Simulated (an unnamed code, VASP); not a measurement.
# SiO2: VASP beside the unnamed code

Wanted: the spread between two codes on one cell, functional and k mesh. The cell is taken from a series of runs on this material, whose earlier steps may have relaxed, scaled, displaced or heated it; both programs get it as it stands.

Calculated with the unnamed code; plane waves, with VASP 6.6.1 beside it; LDA.

### 1. The structure

The cell holds 3 atoms: 1 Si and 2 O. Cell: a = 2.531 Å, b = 2.570 Å, c = 28.700 Å, α = 90.0°, β = 90.0°, γ = 119.5°. Vacuum lies along c.

### 2. The unnamed code: zone-centre phonons, LDA

The unnamed code runs on its PAW soft_1 files.

Second derivatives magnify differences that forces hide, and they need a tight electronic threshold.

Contents of input.yaml:

```yaml
crystal:
  lattice:
    - [2.5310124009, 0.0, 0.0]
    - [-1.2655062004, 2.2366541189, 0.0]
    - [0.0, 0.0, 28.7]
  atoms:
    - { symbol: Si, position: [0.3330141542, 0.6660283084, 0.3484320557] }
    - { symbol: O, position: [0.6668262562, 0.3336525124, 0.3857201376] }
    - { symbol: O, position: [0.6668262562, 0.3336525124, 0.3111439739] }
  periodic: [true, true, false]
kpoints:
  mp_grid: { grid: [12, 12, 1] }
hamiltonian:
  xc: lda
  pseudopotentials: { kind: paw, paw: { folder: soft_1 }, xc_functional: pbe }
scf:
  occupations: { method: fixed }
output:
  eigenvalues: true
phonons:
  method: dfpt
```

Started as:

```
$ dft run input.yaml --threads 4 --pin off --max-ram 16384MiB --backend cpu --events-out ev --progress --plain --runs-dir out
```

Numbers of over 12 decimals in the logs are rounded to 6 here.

Log:

```text
Warning: crystal.symmetry: narrowed to the stabiliser of the run's FFT grids — unitary ops 4 → 2. A phonons.method: dfpt run fills in the rows of the dynamical matrix that it does not solve by its symmetry operations, which is exact only for operations that map its FFT grids onto themselves: filled in by any other, the frequencies could depend on the order in which like atoms are typed, or, by more than the grids' own error, on where the crystal sits among the grids' points. Excluded: 2 operations. The run can therefore solve more perturbations, solve them on more k-points, or both, and cost more. [rest of the remark cut]
Engine: dft, aarch64-unknown-linux-gnu
Pseudopotentials: kind: paw
Pseudopotential: Si, paw, valence charge 4, recommended cutoff 420 eV (normal), soft_1/Si.paw
Pseudopotential: O, paw, valence charge 6, recommended cutoff 420 eV (normal), soft_1/O.paw
Functional definition: SPW92
  exchange = slater_x
  correlation = pw_c
Crystal: 3 atoms, lattice volume = 162.471 Å³
Basis set: ecut = 420 eV, 3241 PW (Γ), exchange–correlation on 36×36×384 points (8 copies of the dense FFT grid, shifted against one another)
Bands: 12, of which v1, the nominal top of the filled ones, is band 8 counted from 1 (7 counted from 0)
Symmetry: 4 space group operations
k-points: 43 of 144 (irreducible under 2 space group operations, time reversal used)
Non-local potential: Si, projectors of the file, l = 0: 2, l = 1: 2, l = 2: 1
Non-local potential: O, projectors of the file, l = 0: 2, l = 1: 2, l = 2: 1
PAW form: soft (Blöchl's): semilocal exchange-correlation on the pseudo side does not see the compensation charge
PAW frozen core: Si, regenerated for the run's functional, and the local potential with it (the file was generated under x = pbe(κ = 0.804, μ = 0.219515), c = pbe(β = 0.066725))
PAW frozen core: O, regenerated for the run's functional, and the local potential with it (the file was generated under x = pbe(κ = 0.804, μ = 0.219515), c = pbe(β = 0.066725))
PAW one-centre angular grid: Si, 110 points (default); XC on 64 Gauss nodes
PAW one-centre angular grid: O, 110 points (default); XC on 64 Gauss nodes
Initial density: superposition of atomic densities (neutral atoms: chi_scale 0, normalization atom)
Initial wavefunctions: pseudopotential atomic-orbital guess
Functional: x = slater, c = lda
SCF iter   1: F=—  HF=-1721.587119 eV  |F-HF|=—  |Δ(HF+E_count)|=         —  Δρ=6.58e-2  dr2=6.52e0  ethr=3.10e-3  ⟨swp⟩=8.2  Hψ=4299  notcnv=0  defer=81
preconditioner: auto → none  [insulator: Δε(μ)=5.578 eV  Ē_g=18.299 eV  n_scr=16 (ndim 8)  ℏωp=11.7 eV  f_vac=0.800  ε∞_Penn≈1.4]
SCF iter   2: F=—  HF=-1720.076377 eV  |F-HF|=—  |Δ(HF+E_count)|=    1.51e0  Δρ=3.74e-2  dr2=1.47e0  ethr=3.10e-3  ⟨swp⟩=6.7  Hψ=2537  notcnv=0  defer=82
SCF iter   3: F=—  HF=-1719.661299 eV  |F-HF|=—  |Δ(HF+E_count)|=   4.15e-1  Δρ=1.04e-2  dr2=7.38e-2  ethr=3.10e-3  ⟨swp⟩=4.2  Hψ=1660  notcnv=0  defer=82
SCF iter   4: F=—  HF=-1719.646000 eV  |F-HF|=—  |Δ(HF+E_count)|=   1.53e-2  Δρ=1.62e-3  dr2=3.56e-3  ethr=4.61e-4  ⟨swp⟩=3.7  Hψ=1102  notcnv=0  defer=85
SCF iter   5: F=—  HF=-1719.645226 eV  |F-HF|=—  |Δ(HF+E_count)|=   7.74e-4  Δρ=2.79e-4  dr2=5.58e-5  ethr=2.22e-5  ⟨swp⟩=3.7  Hψ=1323  notcnv=0  defer=86
SCF iter   6: F=—  HF=-1719.645232 eV  |F-HF|=—  |Δ(HF+E_count)|=   6.44e-6  Δρ=8.12e-5  dr2=3.85e-6  ethr=3.49e-7  ⟨swp⟩=3.7  Hψ=1259  notcnv=0  defer=86
SCF iter   7: F=—  HF=-1719.645232 eV  |F-HF|=—  |Δ(HF+E_count)|=   1.65e-7  Δρ=2.20e-5  dr2=2.71e-7  ethr=2.41e-8  ⟨swp⟩=2.7  Hψ=900  notcnv=0  defer=86
SCF iter   8: F=—  HF=-1719.645231 eV  |F-HF|=—  |Δ(HF+E_count)|=   6.62e-7  Δρ=2.09e-6  dr2=3.53e-9  ethr=1.70e-9  ⟨swp⟩=3.4  Hψ=1141  notcnv=0  defer=86
SCF iter   9: F=-1719.645231 eV  HF=-1719.645231 eV  |F-HF|=5.46e-12  |Δ(HF+E_count)|=   1.06e-9  Δρ=1.71e-7  dr2=1.00e-11  ethr=1.00e-12  ⟨swp⟩=23.2  Hψ=8025  notcnv=0
SCF 1 converged in 9 iterations: F = -1719.645231 eV  dr2 = 1.00e-11
  greatest PAW one-centre occupation: 0.868 electrons in one spin orbital (limit 2), on the O atom at site 2 (counted from 0), in its partial waves of l = 0
DFPT response loops at Γ: preconditioner auto → none (the input reference at scf.mixing.eps_inf says where Resta's filter doesn't serve); β = 0.50; Broyden in place of MSR1
SCF converged after 9 iterations
Free energy (F): -1719.645231 eV
Harris-Foulkes:  -1719.645231 eV  (|F-HF|=5.46e-12)
Internal energy: -1719.645231 eV  (E = F + TS)
E sigma→0 (E₀):  -1719.645231 eV
Fermi energy:    -9.065866 eV
--- Per-component energies (eV) ---
  E_band       = -267.876950
  E_kinetic    = 389.517685
  E_local      = -25137.270548  (includes V_loc(G=0)·N_el)
  E_nonlocal   = 129.899201
  E_hartree    = 12337.365839
  E_xc         = -199.957836
  E_vxc        = -233.409766  (∫ρ·V_xc dr)
  E_paw        = -788.750353  (= ΣΔE_a)
  E_vpaw       = -91.346848  (= ΣTr[D̂ρ^β])
  E_aug_tail   = 0.001580  (compensation charges beyond the density's cutoff)
  E_ewald      = 11549.271027
  E_core_change = 0.278174  (= ΣΔE_core)
  E_smearing   = -0.000000  (= −TS)
  E_closure    = -0.000000  (closes the sum)
  Σ components = -1719.645231   (vs F -1719.645231, Δ=0.00e0)
--- Band table (eV; the first three rows and the last of 43) ---
  k-point 0: bands = [... 4 lower, -11.0107, -10.4044, -9.7183, -9.6020, -5.1678, -0.4250 (-0.4267°), -0.2776, 0.3917]
  k-point 1: bands = [... 4 lower, -11.1272, -10.3571, -10.1628, -9.6889, -4.6640, -0.1908 (-0.1929°), -0.0972, 0.6344]
  k-point 2: bands = [... 4 lower, -11.4287, -11.3538, -10.1287, -9.9188, -3.8609, 0.3275 (0.3266°), 0.4418, 0.7921]
  k-point 42: bands = [... 4 lower, -14.4911, -13.4531, -12.3293, -9.2066, -3.5870, -0.5145, 3.1821, 4.7022]
  ° read free of the cell's end (the report's vacuum.weakly_bound_levels)
--- Phonons (Γ-DFPT): 9 representative perturbations + reference, on 43 of 144 k-points (Σ response iterations 34) ---
  ASR residual: 5.379e-5 → 0.000e0 eV/Å²; symmetrization residual: 3.591e-6 eV/Å²
  The last average, over the group as it would stand without the narrowing to the FFT grids, took up to 1.725e-6 eV/Å² of the zone centre's force constants
  ASR residual per site (eV/Å²): 2.54e-5 5.38e-5 5.37e-5
  Γ frequencies (cm⁻¹): -264.54 -229.75 0.00 0.00 0.00 463.53 492.99 876.69 931.47
  non-analytic LO–TO correction: not included (Born effective charges unavailable; polar crystals: no LO–TO splitting at Γ)
```

It took 19 s on 4 threads of Arm Neoverse V1, shared host; peak memory 0.54 GiB.

[end of part 1 of 2]

[Lines on the potential files, build, host, timing and source positions are cut from VASP's logs without a mark.]

[Logs are printed without paths, hosts, clocks, repeated set-up lines and the standing remarks that a program may print on its own settings, such as how far it seeks lower states.]

[Hosts, paths, dates, database ids (printed as entryN), source tags and the programs' standing remarks are cut or masked in the printed files.]

[VASP runs that did not converge can be left out without a line of their own.]
